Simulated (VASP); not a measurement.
The system is Sb5Mo.

```xyz
6
Lattice="3.3464 0.0000 0.0000 -1.6732 2.8981 0.0000 0.0000 0.0000 16.2661" Properties=species:S:1:pos:R:3 pbc="T T T"
Sb    1.6732    0.9660   13.5876
Sb    0.0000    0.0000   10.8599
Sb    1.6732    0.9660    8.1331
Sb    0.0000    0.0000    5.4062
Sb    1.6732    0.9660    2.6785
Mo    0.0000    0.0000    0.0000
```

The cell was generated, and may not be a known phase.

* Program: VASP 6.6.1
* Task: relaxation of cell and atoms
* Functional: PBE
* Potentials or basis: VASP PAW PBE potentials, release 64 (Sb, Mo_sv)
* Cutoff: 600 eV
* k mesh: 6 × 6 × 1
* Occupations: gaussian, width 0.1 eV
* Spin: no spin polarisation

At the start: pressure -5.5 GPa; volume 26.29 Å³/atom.

Where does the relaxation end?

Over 11 steps the energy falls by 301.7 meV/atom and the volume is 25.36 Å³/atom (-3.5 %); space group P-6m2 (No. 187, to 0.1 Å) before and after.

The path:
```tsv
step	energy change (eV)	largest force (eV/Å)	pressure (GPa)	volume (Å³)
1	0.0000	1.9302	-5.53	157.75
2	-0.5481	2.0197	4.06	137.94
3	-0.5514	2.0342	3.26	139.06
4	-1.1244	1.4289	4.91	137.09
5	-1.2882	0.7985	7.14	135.75
6	-1.7098	0.7565	-0.72	149.84
7	-1.7180	0.7479	-1.68	152.30
8	-1.7842	0.3285	-0.83	152.38
9	-1.8000	0.0734	-0.06	152.44
10	-1.8093	0.0294	0.00	152.24
11	-1.8101	0.0249	0.04	152.17
```

Final structure:
```cif
data_structure
_symmetry_space_group_name_H-M 'P 1'
_symmetry_Int_Tables_number 1
_cell_length_a 3.3604
_cell_length_b 3.3604
_cell_length_c 15.5603
_cell_angle_alpha 90.000
_cell_angle_beta 90.000
_cell_angle_gamma 120.000
_cell_volume 152.17
loop_
_atom_site_label
_atom_site_type_symbol
_atom_site_fract_x
_atom_site_fract_y
_atom_site_fract_z
_atom_site_occupancy
Sb1 Sb 0.66667 0.33333 0.87173 1
Sb2 Sb 0.00000 0.00000 0.66965 1
Sb3 Sb 0.66667 0.33333 0.50000 1
Sb4 Sb 0.00000 0.00000 0.33035 1
Sb5 Sb 0.66667 0.33333 0.12827 1
Mo1 Mo 0.00000 0.00000 0.00000 1
```

Caveat: the k points lie up to 0.40 Å⁻¹ apart in the final cell, too coarse for converged energies and pressures of a metal; the highest band isn't always empty, so the run may have too few bands.

Time and hardware: the PBE cell relaxation behind this (6 atoms in its input) took 10 min on one MPI rank of Intel Xeon Platinum 8259CL (Skylake/Cascade Lake). Command: `mpirun -np 1 vasp_std > vasp.out`. The host was shared, so the time is rough.

Checking the settings:

The output of the VASP run above holds a warning:

```
Your highest band is occupied at some k-points! Unless you are
performing a calculation for an insulator or semiconductor, without
unoccupied bands, you have included TOO FEW BANDS!! Please increase
the parameter NBANDS in file INCAR to ensure that the highest band
is unoccupied at all k-points. It is always recommended to include
a few unoccupied bands to accelerate the convergence of
molecular-dynamics runs (even for insulators or semiconductors),
since the presence of unoccupied bands improves wavefunction
prediction and helps to suppress 'band-crossings'.
```

With 23 bands the highest one wasn't always empty. A run without an empty band can't tell whether further states should be occupied, and if they should, its results are off.

So the calculation was run again with this line in the INCAR, all else as before:

```
NBANDS = 33
```

The warning no longer appears.

|  | first run | second run |
| --- | --- | --- |
| relaxed volume per atom (Å³) | 25.36 | 25.48 |
| relaxed length of the first cell vector (Å) | 3.360 | 3.363 |
| relaxed length of the third cell vector (Å) | 15.560 | 15.604 |

Here the values hardly move, which could only be known by checking.

Both runs used VASP 6.6.1, the later one in a build with local bug fixes. The second took 9.7 min on one core of an Intel Xeon 6975P-C, on a shared host.
